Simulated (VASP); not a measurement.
# CuCl (F-43m) in VASP: G0W0 quasiparticle levels with PBE

Aim: the G0W0 quasiparticle levels of CuCl with PBE.

All numbers are computed with VASP 6.6.1; they aren't measurements. Logs are shortened: lines on timing, memory, paths and dates and some standing lists are left out, and cuts for length are marked.

### Step 1. The cell of the first run

Symmetry: F-43m, No. 216, cubic system. Conventional cell: a = 5.358 Å, b = 5.358 Å, c = 5.358 Å, α = 90.00°, β = 90.00°, γ = 90.00°. Within 3.1 Å of Cu (site symmetry -43m) lie 4 Cl at 2.32 Å. Cl (site symmetry -43m) has 4 Cu at 2.32 Å within 3.1 Å.

### Step 2. G0W0 quasiparticle levels, PBE

File POSCAR:

```
CuCl
1.0
    0.0000000000      2.6787561796      2.6787561796
    2.6787561796      0.0000000000      2.6787561796
    2.6787561796      2.6787561796      0.0000000000
Cu Cl
1 1
Direct
    0.0000000000      0.0000000000      0.0000000000
    0.2500000000      0.2500000000      0.2500000000
```

File INCAR.step1:

```
SYSTEM = CuCl
PREC     = Accurate       ! precision mode
ENCUT    = 500            ! plane-wave cutoff, eV
EDIFF    = 1E-8           ! SCF threshold, eV
ISMEAR   = 0              ! smearing method
SIGMA    = 0.01           ! smearing width, eV
LREAL    = .FALSE.        ! projectors in reciprocal space
LASPH    = .TRUE.         ! aspherical terms in the spheres
NELM     = 100            ! most SCF steps
ALGO     = Normal         ! electronic algorithm
LWAVE    = .TRUE.         ! write WAVECAR
LCHARG   = .FALSE.        ! write CHGCAR
GGA      = PE             ! functional
```

File INCAR.step2:

```
SYSTEM = CuCl
PREC     = Accurate       ! precision mode
ENCUT    = 500            ! plane-wave cutoff, eV
EDIFF    = 1E-8           ! SCF threshold, eV
ISMEAR   = 0              ! smearing method
SIGMA    = 0.01           ! smearing width, eV
LREAL    = .FALSE.        ! projectors in reciprocal space
LASPH    = .TRUE.         ! aspherical terms in the spheres
NELM     = 1              ! most SCF steps
ALGO     = Exact          ! electronic algorithm
LWAVE    = .TRUE.         ! write WAVECAR
LCHARG   = .FALSE.        ! write CHGCAR
GGA      = PE             ! functional
NBANDS   = 39             ! bands
LOPTICS  = .TRUE.         ! frequency-dependent dielectric function
ISTART   = 1
```

File INCAR.step3:

```
SYSTEM = CuCl
PREC     = Accurate       ! precision mode
ENCUT    = 500            ! plane-wave cutoff, eV
EDIFF    = 1E-8           ! SCF threshold, eV
ISMEAR   = 0              ! smearing method
SIGMA    = 0.01           ! smearing width, eV
LREAL    = .FALSE.        ! projectors in reciprocal space
LASPH    = .TRUE.         ! aspherical terms in the spheres
ALGO     = EVGW0          ! electronic algorithm
LWAVE    = .FALSE.        ! write WAVECAR
LCHARG   = .FALSE.        ! write CHGCAR
GGA      = PE             ! functional
NELMGW   = 1            
NBANDS   = 39             ! bands
ENCUTGW  = 60.0           ! cutoff of the response function
NOMEGA   = 48             ! frequency points
PRECFOCK = Fast         
ISTART   = 1            
NBANDSGW = 17
```

File KPOINTS:

```
Automatic mesh
0
G
  4 4 4
  0 0 0
```

Potentials or basis: VASP PAW PBE potentials, release 64 (Cu_GW, Cl_GW).

Launch:

```bash
> cat potpaw_PBE.64/Cu_GW/POTCAR potpaw_PBE.64/Cl_GW/POTCAR > POTCAR
> cp INCAR.step1 INCAR
> mpirun -np 1 vasp_std > vasp.out
> cp INCAR.step2 INCAR
> mpirun -np 1 vasp_std > vasp.out
> cp INCAR.step3 INCAR
> mpirun -np 1 vasp_std > vasp.out
```

OUTCAR:

```text
SYSTEM = CuCl
   PREC = Accurate
   ENCUT = 500
   EDIFF = 1E-8
   ISMEAR = 0
   LREAL = .FALSE.
   LASPH = .TRUE.
   GGA = PE
   NELMGW = 1
   ENCUTGW = 60.0
   PRECFOCK = Fast
   ISTART = 1

 ion  position               nearest neighbor table
   1  0.000  0.000  0.000-   2 2.32   2 2.32   2 2.32   2 2.32
   2  0.250  0.250  0.250-   1 2.32   1 2.32   1 2.32   1 2.32

  LATTYP: Found a face centered cubic cell.
 ALAT       =     5.3575123592

  Lattice vectors:

 A1 = (   0.0000000000,   2.6787561796,   2.6787561796)
 A2 = (   2.6787561796,   0.0000000000,   2.6787561796)
 A3 = (   2.6787561796,   2.6787561796,   0.0000000000)

Analysis of symmetry for initial positions (statically):
=====================================================================
 Subroutine PRICEL returns:
 Original cell was already a primitive cell.

 Routine SETGRP: Setting up the symmetry group for a
 face centered cubic supercell.

 Subroutine GETGRP returns: Found 24 space group operations
 (whereof 24 operations were pure point group operations)
 out of a pool of 48 trial point group operations.

The static configuration has the point symmetry T_d .

Analysis of symmetry for dynamics (positions and initial velocities):
=====================================================================
 Subroutine PRICEL returns:
 Original cell was already a primitive cell.

 Routine SETGRP: Setting up the symmetry group for a
 face centered cubic supercell.

 Subroutine GETGRP returns: Found 24 space group operations
 (whereof 24 operations were pure point group operations)
 out of a pool of 48 trial point group operations.

The dynamic configuration has the point symmetry T_d .

 Subroutine INISYM returns: Found 24 space group operations
 (whereof 24 operations are pure point group operations),
 and found     1 'primitive' translations

----------------------------------------------------------------------------------------

                                     Primitive cell

  volume of cell :      38.4441

  direct lattice vectors                    reciprocal lattice vectors
     0.000000000  2.678756180  2.678756180    -0.186653792  0.186653792  0.186653792
     2.678756180  0.000000000  2.678756180     0.186653792 -0.186653792  0.186653792
     2.678756180  2.678756180  0.000000000     0.186653792  0.186653792 -0.186653792

  length of vectors
     3.788333319  3.788333319  3.788333319     0.323293852  0.323293852  0.323293852

  position of ions in fractional coordinates (direct lattice)
     0.000000000  0.000000000  0.000000000
     0.250000000  0.250000000  0.250000000

  ion indices of the primitive-cell ions
   primitive index   ion index
                 1           1
                 2           2

----------------------------------------------------------------------------------------

 KPOINTS: Automatic mesh

Automatic generation of k-mesh.
 Grid dimensions read from file:
 generate k-points for:    4    4    4

 Generating k-lattice:

  Cartesian coordinates                     Fractional coordinates (reciprocal lattice)
    -0.046663448  0.046663448  0.046663448     0.250000000  0.000000000  0.000000000
     0.046663448 -0.046663448  0.046663448     0.000000000  0.250000000  0.000000000
     0.046663448  0.046663448 -0.046663448     0.000000000  0.000000000  0.250000000

  Length of vectors
     0.080823463  0.080823463  0.080823463

  Shift w.r.t. Gamma in fractional coordinates (k-lattice)
     0.000000000  0.000000000  0.000000000

 Subroutine IBZKPT returns following result:
 ===========================================

 Found      8 irreducible k-points:

 Following reciprocal coordinates:
            Coordinates               Weight
  0.000000  0.000000  0.000000      1.000000
  0.250000  0.000000  0.000000      8.000000
  0.500000  0.000000  0.000000      4.000000
  0.250000  0.250000  0.000000      6.000000
  0.500000  0.250000  0.000000     24.000000
 -0.250000  0.250000  0.000000     12.000000
  0.500000  0.500000  0.000000      3.000000
 -0.250000  0.500000  0.250000      6.000000
   k-points           NKPTS =      8   k-points in BZ     NKDIM =     64   number of bands    NBANDS=     39
   number of dos      NEDOS =    301   number of ions     NIONS =      2
   total plane-waves  NPLWV =  21952
   dimension x,y,z NGX =    28 NGY =   28 NGZ =   28
   dimension x,y,z NGXF=    56 NGYF=   56 NGZF=   56
   ions per type =               1   1
   NGX,Y,Z   is equivalent  to a cutoff of  12.29, 12.29, 12.29 a.u.
   NGXF,Y,Z  is equivalent  to a cutoff of  24.57, 24.57, 24.57 a.u.
 SYSTEM =  CuCl
   PREC   = accura    normal or accurate (medium, high low for compatibility)
   ISTART =      1    job   : 0-new  1-cont  2-samecut
   ICHARG =      0    charge: 1-file 2-atom 10-const
   ISPIN  =      1    spin polarized calculation?
   LNONCOLLINEAR =      F non collinear calculations
   LSORBIT =      F    spin-orbit coupling
   LASPH  =      T    aspherical Exc in radial PAW
   ENCUT  =  500.0 eV  36.75 Ry    6.06 a.u.   6.91  6.91  6.91*2*pi/ulx,y,z
   NELM   =     60;   NELMIN=  2; NELMDL=  0     # of ELM steps
   EDIFF  = 0.1E-07   stopping-criterion for ELM
   LREAL  =      F    real-space projection
   EDIFFG = 0.1E-06   stopping-criterion for IOM
   NSW    =      0    number of steps for IOM
   IBRION =     -1    ionic relax: 0-MD 1-quasi-New 2-CG
   NFREE  =      0    steps in history (QN), initial steepest desc. (CG)
   ISIF   =      0    stress and relaxation
   ISYM   =      3    0-nonsym 1-usesym 2-fastsym
   POTIM  = 0.5000    time-step for ionic-motion
   TEBEG  =    0.0;   TEEND  =   0.0 temperature during run
   PSTRESS=    0.0 pullay stress
   NELECT =      18.0000    total number of electrons
   NUPDOWN=      -1.0000    fix difference up-down
   EMIN   =  10.00;   EMAX   =-10.00  energy-range for DOS
   EFERMI =   0.00;   METHOD = LEGACY
   ISMEAR =     0;   SIGMA  =   0.01  broadening in eV -4-tet -1-fermi 0-gaus
   EFERMI_NEDOS =   21; number of points for ismear=-14 and -15
   IALGO  =     38    algorithm
   IMIX   =      4    mixing-type and parameters
     AMIX     =   0.40;   BMIX     =  1.00
     AMIX_MAG =   1.60;   BMIX_MAG =  1.00
  volume/ion in A,a.u.               =      19.22       129.72
  Fermi-wavevector in a.u.,A,eV,Ry     =   1.271225  2.402267 21.987197  1.616013
  Thomas-Fermi vector in A             =   2.404170
   LORBIT       =      0    0 simple, 1 ext, 2 COOP (PROOUT), +10 PAW based schemes
   GGA     = PE    functional components
   LHFCALC =     T    Hartree Fock is set to
   PRECFOCK=fast      Normal, Fast or Accurate (Low or Medium for compatibility)
   ENCUT4O =  -1.0   cutoff for four orbital integrals eV
   NKREDX  =     1    reduce k-point grid by
   NKREDY  =     1    reduce k-point grid by
   NKREDZ  =     1    reduce k-point grid by
   AEXX    =    1.0000 exact exchange contribution
   HFSCREEN=    0.0000 screening length (either q_TF or 0.3 A-1)
   HFSCREENC=   0.0000 screening length for correlation (either q_TF or 0.3 A-1)
   ENCUTFOCK=  -1.0 apply spherical cutoff to Coloumb kernel
   IVDW    =     0    specifies the selected vdW correction
   LEPSILON=     F    determine dielectric tensor
   LRPA    =     F    only Hartree local field effects (RPA)
   LRPAFORCE           =     F    calculate RPA forces
   ENCUTGW             =  60.0    cutoff for response function in eV
   ENCUTGWSOFT         =  48.0    soft cutoff for Coulomb kernel in GW response function in eV
   ENCUTLF             =  -1.0    cutoff for local field effects
   NELMGW              =     1    number of iterations in solving QP/BSE equation
   NELMHF              =     1    number of iterations in the inner HF iteration
   NKREDLFX            =     1    NKREDLFY  =   1   NKREDLFZ  =   1
 non-spin polarized calculation
 Gauss-broadening in eV      SIGMA  =   0.01
  energy-cutoff  :      500.00
  volume of cell :       38.44
 maximum number of plane-waves:       992
  NGX = 16; NGY = 16; NGZ = 16
   NGX = 13   NGY = 13   NGZ = 13
 maximum number of plane-waves:        51
 NGX is ok and might be reduce to    10

 QP shifts <psi_nk| G(iteration)W_0 |psi_nk>: iteration 1
 for sc-GW calculations column KS-energies equals QP-energies in previous step
 and V_xc(KS)=  KS-energies - (<T + V_ion + V_H > + <T+V_H+V_ion>^1  + <V_x>^1)

 k-point   1 :       0.0000    0.0000    0.0000
  band No.  KS-energies  QP-energies   sigma(KS)   V_xc(KS)     V^pw_x(r,r')   Z            occupation Imag(sigma)

      1     -13.8650     -14.1711     -15.3950     -14.9101     -24.1975       0.6315       2.0000       1.3672
      2      -1.7418      -2.4000     -16.2554     -15.2950     -21.3694       0.6853       2.0000       0.3584
      3      -1.7418      -2.4000     -16.2554     -15.2950     -21.3694       0.6853       2.0000       0.3584
      4      -1.7418      -2.4000     -16.2554     -15.2950     -21.3694       0.6853       2.0000       0.3584
      5       1.7438       0.5049     -20.8329     -18.9190     -28.4767       0.6474       2.0000       0.2884
      6       1.7438       0.5049     -20.8329     -18.9190     -28.4767       0.6474       2.0000       0.2884
[... 9 lines left out ...]
     16      16.2480      16.9054      -7.2786      -8.1196      -2.1604       0.7817       0.0000      -0.5311
     17      18.0216      18.4454      -7.5507      -8.0839      -2.6180       0.7947       0.0000      -0.6713

 k-point   2 :       0.2500    0.0000    0.0000
  band No.  KS-energies  QP-energies   sigma(KS)   V_xc(KS)     V^pw_x(r,r')   Z            occupation Imag(sigma)

      1     -13.6334     -13.9321     -15.5943     -15.1192     -24.3356       0.6288       2.0000       1.3078
      2      -2.6981      -3.3966     -14.5808     -13.5883     -18.8765       0.7037       2.0000       0.3482
      3      -1.7261      -2.3771     -16.1148     -15.1712     -21.0426       0.6899       2.0000       0.3408
      4      -1.7261      -2.3771     -16.1148     -15.1712     -21.0426       0.6899       2.0000       0.3408
      5       1.7348       0.5013     -20.7699     -18.8636     -28.4060       0.6471       2.0000       0.2897
      6       1.7348       0.5013     -20.7699     -18.8636     -28.4060       0.6471       2.0000       0.2897
[... 9 lines left out ...]
     16      15.7536      16.1167      -7.2666      -7.7251      -2.4993       0.7922       0.0000      -0.5158
     17      19.8220      20.7713      -8.3063      -9.5184      -3.0230       0.7832       0.0000      -0.7926

 k-point   3 :       0.5000    0.0000    0.0000
  band No.  KS-energies  QP-energies   sigma(KS)   V_xc(KS)     V^pw_x(r,r')   Z            occupation Imag(sigma)
[... 85 lines left out ...]
      1     -13.2259     -13.5119     -15.9662     -15.5176     -24.6136       0.6376       2.0000       1.2179
      2      -3.4354      -4.1698     -14.0264     -12.9791     -18.2648       0.7013       2.0000       0.3737
      3      -1.8602      -2.5050     -15.2725     -14.3631     -19.3781       0.7092       2.0000       0.2798
      4      -1.8602      -2.5050     -15.2725     -14.3631     -19.3781       0.7092       2.0000       0.2798
      5       1.6030       0.3976     -19.3898     -17.5442     -26.5654       0.6531       2.0000       0.2995
      6       1.8609       0.7153     -20.0804     -18.3395     -27.1386       0.6580       2.0000       0.2694
[... 9 lines left out ...]
     16      16.9067      18.4088     -10.6439     -12.5842      -5.8756       0.7742       0.0000      -0.4993
     17      16.9067      18.4088     -10.6439     -12.5842      -5.8756       0.7742       0.0000      -0.4993

 k-point   8 :      -0.2500    0.5000    0.2500
  band No.  KS-energies  QP-energies   sigma(KS)   V_xc(KS)     V^pw_x(r,r')   Z            occupation Imag(sigma)

      1     -13.2229     -13.5090     -15.9731     -15.5238     -24.6203       0.6371       2.0000       1.2162
      2      -2.8849      -3.5402     -14.2387     -13.3139     -18.1619       0.7086       2.0000       0.3163
      3      -2.5968      -3.3421     -14.6954     -13.6356     -19.0245       0.7033       2.0000       0.3345
      4      -1.9442      -2.5997     -14.9721     -14.0524     -18.9050       0.7128       2.0000       0.2689
      5       1.5367       0.3429     -19.2545     -17.4245     -26.3889       0.6524       2.0000       0.3023
      6       1.6471       0.4471     -20.6416     -18.7834     -28.2895       0.6458       2.0000       0.3016
[... 9 lines left out ...]
     16      17.0584      18.0266      -9.3677     -10.6085      -4.4564       0.7802       0.0000      -0.5654
     17      17.3221      18.8921     -10.0231     -12.0334      -4.9860       0.7810       0.0000      -0.5748
```

Run time: 62 s. Hardware: 1 thread of Intel Xeon 6975P-C, shared host; peak memory 0.35 GiB.

What came out:

```
Band gap on the k mesh, mean-field level : 0.59 eV, direct
Quasiparticle gap                        : 2.31 eV
Least direct quasiparticle gap           : 2.31 eV
```

Mean-field levels at points of the mesh, in eV from the valence-band top:
```
           k point  band 7  band 8  band 9  band 10  band 11  band 12
(0.00, 0.00, 0.00)    0.00    0.00    0.00     0.59     6.63     6.63
(0.50, 0.00, 0.00)   -1.45   -0.60   -0.60     2.93     6.92     7.08
(0.50, 0.50, 0.00)   -1.39   -1.18   -1.18     3.39     4.48     8.91
```

Caveat: the k points lie up to 0.51 Å⁻¹ apart; screening cutoff and mesh are small and nothing is extrapolated, so the quasiparticle values aren't converged.

Follow-up:

There is a warning in the output of the VASP run above:

```
Automatic setting of frequency mesh for GW failed. Frequency mesh
properly not suitable for determining QP energies. Consider
increasing number of kpoints.
```

The frequency grid, with NOMEGA = 48 and OMEGAMAX left to VASP, is too coarse for a Kohn–Sham gap of 0.59 eV. The warning speaks of k-points, but it appears when OMEGAMAX/NOMEGA is more than about half the Kohn–Sham gap, and a denser frequency grid ends it on the same k mesh.

So the calculation was run again with these lines in the INCAR, all else as before:

```
NOMEGA = 112
OMEGAMAX = 30
```

The warning no longer appears. A third run, with NOMEGA = 208, tests whether that is enough.

|  | first run | second run | third run |
| --- | --- | --- | --- |
| quasiparticle gap (eV) | 2.31 | 2.23 | 2.07 |

The gap is not yet settled: the two finer grids differ by 0.16 eV. VASP's default broadening (CSHIFT) shrinks with the grid's spacing, so finer grids also sharpen the poles, and the three values, 2.07 to 2.31 eV, show the uncertainty from this source. The k mesh, the bands and the response cutoff are unchanged, so this says nothing about their convergence.

All runs used VASP 6.6.1, the later ones in a build with local bug fixes that don't change this comparison. The second took 41 s on one core of an Intel Xeon 6975P-C, on a shared host.
